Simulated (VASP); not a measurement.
Crystal: KSi4I3.

```
K Si I
1.0
     7.65650    0.00000    0.00000
     0.00000    7.65650    0.00000
     0.00000    0.00000    7.65650
K Si I
1 4 3
Direct
  0.00000 0.00000 0.00000
  0.50000 0.00000 0.00000
  0.00000 0.50000 0.00000
  0.00000 0.00000 0.50000
  0.50000 0.50000 0.50000
  0.00000 0.50000 0.50000
  0.50000 0.00000 0.50000
  0.50000 0.50000 0.00000
```

The cell was built by a generator and needn't be a form met in nature.

The cell isn't the ideal one: random cell by space group and Wyckoff sites (Pm-3m, No. 221).

| Property | Result |
| --- | --- |
| Program | VASP 6.6.1 |
| Task | relaxation of cell and atoms |
| Functional | PBE |
| Potentials or basis | VASP PAW PBE potentials, release 64 (K_sv, Si, I) |
| Cutoff | 600 eV |
| k mesh | 2 × 2 × 2 |
| Occupations | gaussian, width 0.1 eV |
| Spin | no spin polarisation |

At the start: pressure -3.6 GPa; volume 56.11 Å³/atom.

**Question.** Where does the relaxation end?

**Answer.** Over 6 steps the energy falls by 431.6 meV/atom and the volume is 32.94 Å³/atom (-41.3 %); space group Pm-3m (No. 221, to 0.05 Å).

The path:
```tsv
step	energy change (eV)	largest force (eV/Å)	pressure (GPa)	volume (Å³)
1	0.0000	0.0000	-3.59	448.84
2	-1.7654	0.0000	-3.65	372.11
3	-1.5631	0.0000	11.71	195.23
4	-3.2065	0.0000	-2.05	297.25
5	-3.4384	0.0000	0.65	254.81
6	-3.4529	0.0000	-0.09	263.49
```

Final structure:
```
CELL_PARAMETERS angstrom
6.41095 0.00000 0.00000
0.00000 6.41095 0.00000
0.00000 0.00000 6.41095
ATOMIC_POSITIONS crystal
K 0.00000 0.00000 0.00000
Si 0.50000 0.00000 0.00000
Si 0.00000 0.50000 0.00000
Si 0.00000 0.00000 0.50000
Si 0.50000 0.50000 0.50000
I 0.00000 0.50000 0.50000
I 0.50000 0.00000 0.50000
I 0.50000 0.50000 0.00000
```

Caveat: the k mesh is coarse (spacing up to 0.41 Å⁻¹), so the values aren't converged; the volume moved by over 15 % at a fixed basis, so the end points are rough.

Cost: the PBE cell relaxation behind this (8 atoms in its input) took 11 min of wall time on one MPI rank of Intel Xeon Platinum 8259CL (Skylake/Cascade Lake). The command was `mpirun -np 1 vasp_std > vasp.out`. The host was shared with other jobs.

A closer look at the VASP input:

There is a warning in the output of the VASP run above:

```
Your highest band is occupied at some k-points! Unless you are
performing a calculation for an insulator or semiconductor, without
unoccupied bands, you have included TOO FEW BANDS!! Please increase
the parameter NBANDS in file INCAR to ensure that the highest band
is unoccupied at all k-points. It is always recommended to include
a few unoccupied bands to accelerate the convergence of
molecular-dynamics runs (even for insulators or semiconductors),
since the presence of unoccupied bands improves wavefunction
prediction and helps to suppress 'band-crossings'.
```

With 28 bands the highest one wasn't always empty. A run without an empty band can't tell whether further states should be occupied, and if they should, its results are off.

The run was repeated with this line in the INCAR, and nothing else changed:

```
NBANDS = 40
```

The warning no longer appears.

|  | first run | second run |
| --- | --- | --- |
| relaxed volume per atom (Å³) | 32.94 | 32.81 |
| relaxed length of the first cell vector (Å) | 6.411 | 6.403 |

Here the values hardly move, which could only be known by checking.

Both runs used VASP 6.6.1, the later one in a build with local bug fixes. The second took 9.9 min on one core of an Intel Xeon 6975P-C, on a shared host.
